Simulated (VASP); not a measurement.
# SbW2: relaxation of cell and atoms with PBE

SbW2:

```
Sb W
1.0
     0.00000    3.13301    3.13301
     3.13301    0.00000    3.13301
     3.13301    3.13301    0.00000
Sb W
1 2
Direct
  0.50000 0.50000 0.50000
  0.25000 0.25000 0.25000
  0.75000 0.75000 0.75000
```

The cell comes from a database or a generator and needn't be the stable form of this composition.

```json
{
  "Program": "VASP 6.6.1",
  "Task": "relaxation of cell and atoms",
  "Functional": "PBE",
  "Potentials or basis": "VASP PAW PBE potentials, recommended",
  "Cutoff": "600 eV",
  "k mesh": "7 × 7 × 7",
  "Occupations": "fermi-dirac, width 0.05 eV",
  "Spin": "no spin polarisation",
  "Target pressure": "2 GPa",
  "Potential folders": "Sb Sb, W W_sv"
}
```

The relaxed volume is 20.30 Å³/atom, the relaxed cell is a = 4.416 Å, b = 4.416 Å, c = 4.416 Å, α = 60.00°, β = 60.00°, γ = 60.00° and the space group after relaxing is Fm-3m (No. 225). The energy change on relaxing (the enthalpy is what falls) is +1.4 meV/atom, the ionic steps are 3 and the pressure after relaxing is 2.0 GPa.

Step by step:
```tsv
step	energy change (eV)	largest force (eV/Å)	pressure (GPa)	volume (Å³)
1	0.0000	0.0000	0.23	61.51
2	0.0397	0.0000	6.35	59.51
3	0.0042	0.0000	1.99	60.89
```

Final structure:
```cif
data_structure
_symmetry_space_group_name_H-M 'P 1'
_symmetry_Int_Tables_number 1
_cell_length_a 4.4160
_cell_length_b 4.4160
_cell_length_c 4.4160
_cell_angle_alpha 60.000
_cell_angle_beta 60.000
_cell_angle_gamma 60.000
_cell_volume 60.89
loop_
_atom_site_label
_atom_site_type_symbol
_atom_site_fract_x
_atom_site_fract_y
_atom_site_fract_z
_atom_site_occupancy
Sb1 Sb 0.50000 0.50000 0.50000 1
W1 W 0.25000 0.25000 0.25000 1
W2 W 0.75000 0.75000 0.75000 1
```

Wall time 38 s on 1 thread of Intel(R) Xeon(R) 6975P-C (Granite Rapids) (shared host), peak memory 0.22 GiB.

Caveat: the cell is relaxed towards a set pressure, so the enthalpy falls and the energy may rise.

Follow-up:

There is a warning in the output of the VASP run above:

```
Your highest band is occupied at some k-points! Unless you are
performing a calculation for an insulator or semiconductor, without
unoccupied bands, you have included TOO FEW BANDS!! Please increase
the parameter NBANDS in file INCAR to ensure that the highest band
is unoccupied at all k-points. It is always recommended to include
a few unoccupied bands to accelerate the convergence of
molecular-dynamics runs (even for insulators or semiconductors),
since the presence of unoccupied bands improves wavefunction
prediction and helps to suppress 'band-crossings'.
```

With 20 bands the highest one wasn't always empty. A run without an empty band can't tell whether further states should be occupied, and if they should, its results are off.

The run was repeated with this line in the INCAR, and nothing else changed:

```
NBANDS = 28
```

The warning no longer appears.

|  | first run | second run |
| --- | --- | --- |
| relaxed volume per atom (Å³) | 20.30 | 20.30 |
| relaxed length of the first cell vector (Å) | 4.416 | 4.416 |

Here the values hardly move, which could only be known by checking.

Both runs used VASP 6.6.1, the later one in a build with local bug fixes. The second took 49 s on one core of an Intel Xeon 6975P-C, on a shared host.

The run was launched with:

```sh
cat potpaw_PBE.64/Sb/POTCAR potpaw_PBE.64/W_sv/POTCAR > POTCAR
mpirun -np 1 vasp_std > vasp.out
```
